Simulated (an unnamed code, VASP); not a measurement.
## GaW2 in VASP and in the unnamed code

Contents of INCAR:

```
SYSTEM = GaW2
PREC     = Accurate       ! precision mode
ENCUT    = 600            ! plane-wave cutoff, eV
EDIFF    = 1E-7           ! SCF threshold, eV
ISMEAR   = 0              ! smearing method
SIGMA    = 0.1            ! smearing width, eV
LREAL    = .False.        ! projectors in reciprocal space
LASPH    = .True.         ! aspherical terms in the spheres
NELM     = 100            ! most SCF steps
ALGO     = Normal         ! electronic algorithm
ISIF     = 3              ! what is computed and relaxed
LWAVE    = .False.        ! write WAVECAR
LCHARG   = .False.        ! write CHGCAR
GGA      = PE             ! functional
IBRION   = 2              ! ionic algorithm
NSW      = 90             ! ionic steps
EDIFFG   = -0.04          ! ionic threshold
```

KPOINTS

```
regular mesh
0
Gamma
  6 6 6
  0 0 0
```

POSCAR

```
GaW2
1.0
    0.0000000000      2.8956216200      2.8956216200
    2.8956216200      0.0000000000      2.8956216200
    2.8956216200      2.8956216200      0.0000000000
Ga W
1 2
Direct
    0.0000000000      0.0000000000      0.0000000000
    0.2500000000      0.2500000000      0.2500000000
    0.7500000000      0.7500000000      0.7500000000
```

Input for the unnamed code:

```yaml
crystal:
  lattice:
    - [0.0, 2.89562162, 2.89562162]
    - [2.89562162, 0.0, 2.89562162]
    - [2.89562162, 2.89562162, 0.0]
  atoms:
    - { symbol: Ga, position: [0.0, 0.0, 0.0] }
    - { symbol: W, position: [0.25, 0.25, 0.25] }
    - { symbol: W, position: [0.75, 0.75, 0.75] }
basis:
  ecutwfc: 420
kpoints:
  mp_grid: { grid: [6, 6, 6] }
hamiltonian:
  xc: pbe
scf:
  occupations: { method: gaussian, width: 0.1 }
  lower_state_search: "off"
output:
  forces: true
  stress: true
  eigenvalues: true
relax:
  adjacent_minimum: "off"
  f_tol: 0.04
  max_steps: 70
  cell: { stress_tol: 0.4 }
```

Alike in both runs: task relaxation of cell and atoms; functional PBE; k mesh 6 × 6 × 6; occupations gaussian, width 0.1 eV; no spin polarisation.

```csv
,VASP,unnamed code
version,VASP 6.6.1,unnamed code
potentials or method,"VASP PAW PBE potentials, release 64 (Ga_d, W_sv)","scalar-relativistic, plane waves, PAW"
plane-wave cutoff (eV),600,420
valence electrons in the cell,41,41
```

|  | VASP | unnamed code | unnamed code less VASP |
| --- | --- | --- | --- |
| gap on the k mesh at the Fermi level, each at its own relaxed structure (eV) | none | none | - |
| relaxed volume (Å³/atom) | 17.60 | 17.55 | -0.057 |
| relaxed length of the cell vector where the two differ most in proportion (Å) | 4.211 | 4.207 | -0.0046 |

A gap of «none» marks a metal or a gap that the smearing closes.

Neither program's run includes spin-orbit coupling. Noted on VASP's run: too few bands were computed for a metal, which may touch its energy and stress.

How long it took:

|  | VASP | unnamed code |
| --- | --- | --- |
| wall time | not given | 9.5 s |
| run on | 1 core | 1 thread |
| processor | Intel Xeon 6975P-C (Granite Rapids) | Arm Neoverse V1 |
| launch command | `mpirun -np 1 vasp_std > vasp.out` | `dft run input.yaml --threads 1 --pin off --max-ram 2560MiB --backend cpu --events-out ev --progress --plain --runs-dir out` |

Each run was timed once on a host shared with other jobs, which can slow it. The unnamed code's time covers its whole relaxation, of 5 steps. The unnamed code was a development build. These times show the scale of the cost.

Refining the calculation:

There is a warning in the output of the VASP run above:

```
Your highest band is occupied at some k-points! Unless you are
performing a calculation for an insulator or semiconductor, without
unoccupied bands, you have included TOO FEW BANDS!! Please increase
the parameter NBANDS in file INCAR to ensure that the highest band
is unoccupied at all k-points. It is always recommended to include
a few unoccupied bands to accelerate the convergence of
molecular-dynamics runs (even for insulators or semiconductors),
since the presence of unoccupied bands improves wavefunction
prediction and helps to suppress 'band-crossings'.
```

With 24 bands the highest one wasn't always empty. A run without an empty band can't tell whether further states should be occupied, and if they should, its results are off.

So the calculation was run again with this line in the INCAR, all else as before:

```
NBANDS = 34
```

The warning no longer appears.

|  | first run | second run |
| --- | --- | --- |
| relaxed volume per atom (Å³) | 17.60 | 17.60 |
| relaxed length of the first cell vector (Å) | 4.211 | 4.211 |

Here the values hardly move, which could only be known by checking.

Both runs used VASP 6.6.1, the later one in a build with local bug fixes.
